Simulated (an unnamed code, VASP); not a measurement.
**SiTe2: VASP beside the unnamed code**

Aim: how closely do two programs agree when they are given the same cell, functional and k mesh? The cell is taken from a series of runs on this material, whose earlier steps may have relaxed, scaled, displaced or heated it; both programs get it as it stands.

Main program and level: unnamed code; plane waves, with VASP 6.6.1 beside it; PBE.

### 1. The structure

The cell holds 3 atoms: 1 Si and 2 Te. Cell: a = 3.578 Å, b = 3.551 Å, c = 31.000 Å, α = 90.0°, β = 90.0°, γ = 120.2°. Vacuum lies along c.

Coordinates:

```cif
data_structure
_symmetry_space_group_name_H-M 'P 1'
_symmetry_Int_Tables_number 1
_cell_length_a 3.5780
_cell_length_b 3.5512
_cell_length_c 31.0000
_cell_angle_alpha 90.000
_cell_angle_beta 90.000
_cell_angle_gamma 120.250
_cell_volume 340.27
loop_
_atom_site_label
_atom_site_type_symbol
_atom_site_fract_x
_atom_site_fract_y
_atom_site_fract_z
_atom_site_occupancy
Si1 Si 0.33150 0.66301 0.32258 1
Te2 Te 0.66758 0.33516 0.38424 1
Te3 Te 0.66758 0.33516 0.26092 1
```

### 2. The unnamed code: zone-centre phonons, PBE

The unnamed code runs on its PAW soft_1 files.

Second derivatives magnify differences that forces hide, and they need a tight electronic threshold.

Input file input.yaml:

```yaml
crystal:
  lattice:
    - [3.57804124, 0.0, 0.0]
    - [-1.78902062, 3.0676878635, 0.0]
    - [0.0, 0.0, 31.0]
  atoms:
    - { symbol: Si, position: [0.3315030117, 0.6630060234, 0.3225806452] }
    - { symbol: Te, position: [0.6675818275, 0.335163655, 0.3842439927] }
    - { symbol: Te, position: [0.6675818275, 0.335163655, 0.2609172977] }
  periodic: [true, true, false]
kpoints:
  mp_grid: { grid: [15, 15, 1] }
hamiltonian:
  xc: pbe
  pseudopotentials: { kind: paw, paw: { folder: soft_1 } }
scf:
  occupations: { method: methfessel_paxton, width: 0.2 }
output:
  eigenvalues: true
phonons:
  method: dfpt
```

On the command line:

```sh
$ dft run input.yaml --threads 4 --pin off --max-ram 16384MiB --backend cpu --events-out ev --progress --plain --runs-dir out
```

Numbers of over 12 decimals in the logs are rounded to 6 here.

The program printed:

```text
Warning: crystal.symmetry: narrowed to the stabiliser of the run's FFT grids — unitary ops 4 → 2. A phonons.method: dfpt run fills in the rows of the dynamical matrix that it does not solve by its symmetry operations, which is exact only for operations that map its FFT grids onto themselves: filled in by any other, the frequencies could depend on the order in which like atoms are typed, or, by more than the grids' own error, on where the crystal sits among the grids' points. Excluded: 2 operations. The run can therefore solve more perturbations, solve them on more k-points, or both, and cost more. [rest of the remark cut]
Engine: dft, aarch64-unknown-linux-gnu
Pseudopotentials: kind: paw
Pseudopotential: Si, paw, valence charge 4, recommended cutoff 420 eV (normal), soft_1/Si.paw
Pseudopotential: Te, paw, valence charge 16, recommended cutoff 420 eV (normal), soft_1/Te.paw
Functional definition: PBE
  parameter kappa = 0.804
  parameter beta = 0.066725
  exchange = pbe_x(kappa = kappa, mu = beta*pi^2/3)
  correlation = pbe_c(beta = beta)
Crystal: 3 atoms, lattice volume = 340.266 Å³
Basis set: ecut = 420 eV, 6561 PW (Γ), exchange–correlation on 48×48×432 points (8 copies of the dense FFT grid, shifted against one another)
Bands: 22, of which v1, the nominal top of the filled ones, is band 18 counted from 1 (17 counted from 0)
Symmetry: 4 space group operations
k-points: 64 of 225 (irreducible under 2 space group operations, time reversal used)
Non-local potential: Si, projectors of the file, l = 0: 2, l = 1: 2, l = 2: 1
Non-local potential: Te, projectors of the file, l = 0: 2, l = 1: 2, l = 2: 2, l = 3: 1
PAW form: soft (Blöchl's): semilocal exchange-correlation on the pseudo side does not see the compensation charge
PAW one-centre angular grid: Si, 110 points (default); XC on 64 Gauss nodes
PAW one-centre angular grid: Te, 590 points (default); XC on 64 Gauss nodes
Initial density: superposition of atomic densities (neutral atoms: chi_scale 0, normalization atom)
Initial wavefunctions: pseudopotential atomic-orbital guess
Functional: x = pbe(κ = 0.804, μ = 0.219515), c = pbe(β = 0.066725)
iter 1 solved again at ethr=1.73e-3 eV; its pass at ethr=3.10e-3 eV (dr2=6.23e-1 eV) is discarded
SCF iter   1: F=—  HF=-14595.135439 eV  |F-HF|=—  |Δ(HF+E_count)|=         —  Δρ=8.47e-3  dr2=6.50e-1  ethr=1.73e-3  ⟨swp⟩=1.3  Hψ=13066  notcnv=0
preconditioner: auto → LDOS  [metal: Δε(μ)=0.021 eV  Ē_g=7.990 eV  σ=0.200 eV  W_gap=0.09  n_scr=18 (ndim 8)  ℏωp=8.1 eV  f_vac=0.731  D(μ)=1.55/eV (n_scr^D=8)  β→1.0]
SCF iter   2: F=—  HF=-14595.068823 eV  |F-HF|=—  |Δ(HF+E_count)|=   6.66e-2  S|Δr|=    0.00e0  Δρ=3.54e-3  dr2=2.34e-1  ethr=1.73e-3  ⟨swp⟩=4.4  Hψ=3293  notcnv=0  defer=2
SCF iter   3: F=—  HF=-14595.035404 eV  |F-HF|=—  |Δ(HF+E_count)|=   3.34e-2  S|Δr|=    0.00e0  Δρ=1.24e-3  dr2=1.42e-2  ethr=6.49e-4  ⟨swp⟩=3.5  Hψ=3351  notcnv=0  defer=7
SCF iter   4: F=—  HF=-14595.033058 eV  |F-HF|=—  |Δ(HF+E_count)|=   2.35e-3  S|Δr|=    0.00e0  Δρ=1.93e-4  dr2=1.88e-4  ethr=3.94e-5  ⟨swp⟩=3.7  Hψ=2948  notcnv=0  defer=7
SCF iter   5: F=—  HF=-14595.033135 eV  |F-HF|=—  |Δ(HF+E_count)|=   7.75e-5  S|Δr|=    0.00e0  Δρ=3.48e-5  dr2=2.83e-6  ethr=5.23e-7  ⟨swp⟩=3.7  Hψ=3051  notcnv=0  defer=7
SCF iter   6: F=—  HF=-14595.033185 eV  |F-HF|=—  |Δ(HF+E_count)|=   4.97e-5  S|Δr|=    0.00e0  Δρ=6.47e-6  dr2=1.73e-7  ethr=7.87e-9  ⟨swp⟩=3.4  Hψ=3236  notcnv=0  defer=5
SCF iter   7: F=—  HF=-14595.033185 eV  |F-HF|=—  |Δ(HF+E_count)|=   1.48e-7  S|Δr|=    0.00e0  Δρ=1.21e-6  dr2=4.80e-9  ethr=4.80e-10  ⟨swp⟩=3.1  Hψ=3095  notcnv=0  defer=5
SCF iter   8: F=—  HF=-14595.033185 eV  |F-HF|=—  |Δ(HF+E_count)|=   2.67e-8  S|Δr|=    0.00e0  Δρ=2.84e-7  dr2=2.91e-10  ethr=1.33e-11  ⟨swp⟩=3.7  Hψ=3304  notcnv=0  defer=5
SCF iter   9: F=—  HF=-14595.033185 eV  |F-HF|=—  |Δ(HF+E_count)|=   1.28e-9  S|Δr|=    0.00e0  Δρ=7.01e-8  dr2=1.60e-11  ethr=1.00e-12  ⟨swp⟩=3.0  Hψ=2968  notcnv=0  defer=5
SCF iter  10: F=-14595.033185 eV  HF=-14595.033185 eV  |F-HF|=1.42e-10  |Δ(HF+E_count)|=   1.88e-9  S|Δr|=    0.00e0  Δρ=2.22e-8  dr2=1.47e-12  ethr=1.00e-12  ⟨swp⟩=16.0  Hψ=11916  notcnv=0
SCF 1 converged in 10 iterations: F = -14595.033185 eV  dr2 = 1.47e-12
  greatest PAW one-centre occupation: 0.998 electrons in one spin orbital (limit 2), on the Te atom at site 2 (counted from 0), in its partial waves of l = 2
DFPT response loops at Γ: preconditioner auto → none (partly filled bands, converged f_vac=0.735); β = 0.50; Broyden in place of MSR1
SCF converged after 10 iterations
Stability not checked: this state was not tested for a lower state beside it, because cold or Methfessel-Paxton smearing, or corrected tetrahedra, fill the levels in a way that the test cannot read (fill_not_monotonic; see scf.lower_state_search)
Free energy (F): -14595.033185 eV
Harris-Foulkes:  -14595.033185 eV  (|F-HF|=1.42e-10)
Internal energy: -14595.030483 eV  (E = F + TS)
E sigma→0 (E₀):  -14595.032510 eV
Entropy (-TS):   -0.002702 eV (-0.901 meV/atom)
Fermi energy:    -4.785786 eV
--- Per-component energies (eV) ---
  E_band       = -990.766240
  E_kinetic    = 383.019193
  E_local      = -63040.059832  (includes V_loc(G=0)·N_el)
  E_nonlocal   = 152.442593
  E_hartree    = 31276.804044
  E_xc         = -301.066066
  E_vxc        = -251.008410  (∫ρ·V_xc dr)
  E_paw        = -9850.933032  (= ΣΔE_a)
  E_vpaw       = -788.768106  (= ΣTr[D̂ρ^β])
  E_aug_tail   = 0.000219  (compensation charges beyond the density's cutoff)
  E_ewald      = 26784.762397
  E_smearing   = -0.002702  (= −TS)
  E_closure    = -0.000000  (closes the sum)
  Σ components = -14595.033185   (vs F -14595.033185, Δ=0.00e0)
--- Band table (eV; the first three rows and the last of 64) ---
  k-point 0: bands = [... 14 lower, -4.2618, -4.1209, -3.6170, -3.0994, -2.9981, -1.2074 (-1.2074°), -1.1836, -0.8201]
  k-point 1: bands = [... 14 lower, -4.8967, -4.4346, -3.5314, -3.2933, -3.2179, -1.4121 (-1.4121°), -1.0557, -0.6900]
  k-point 2: bands = [... 14 lower, -6.1183, -4.8370, -4.6538, -3.5220, -3.1675, -1.8708, -0.7603, -0.4620]
  k-point 63: bands = [... 14 lower, -8.8103, -8.2375, -6.6483, -5.8311, -4.7451, -2.6501, -0.7593, -0.5682]
  ° read free of the cell's end (the report's vacuum.weakly_bound_levels)
--- Phonons (Γ-DFPT): 9 representative perturbations + reference, on 64 of 225 k-points (Σ response iterations 33) ---
  ASR residual: 2.033e-5 → 0.000e0 eV/Å²; symmetrization residual: 9.639e-6 eV/Å²
  The last average, over the group as it would stand without the narrowing to the FFT grids, took up to 1.556e-6 eV/Å² of the zone centre's force constants
  ASR residual per site (eV/Å²): 2.03e-5 1.57e-5 1.49e-5
  Γ frequencies (cm⁻¹): 0.00 0.00 0.00 54.25 55.36 108.52 146.67 148.14 162.07
  non-analytic LO–TO correction: not included (Born effective charges unavailable; polar crystals: no LO–TO splitting at Γ)
```

It took 1.8 min on 4 threads of Arm Neoverse V2, shared host; peak memory 1.8 GiB.

(Continued in part 2 of 2.)

[Lines on the potential files, build, host, timing and source positions are cut from VASP's logs without a mark.]

[Logs are printed without paths, hosts, clocks, repeated set-up lines and the standing remarks that a program may print on its own settings, such as how far it seeks lower states.]

[Hosts, paths, dates, database ids (printed as entryN), source tags and the programs' standing remarks are cut or masked in the printed files.]

[VASP runs that did not converge can be left out without a line of their own.]
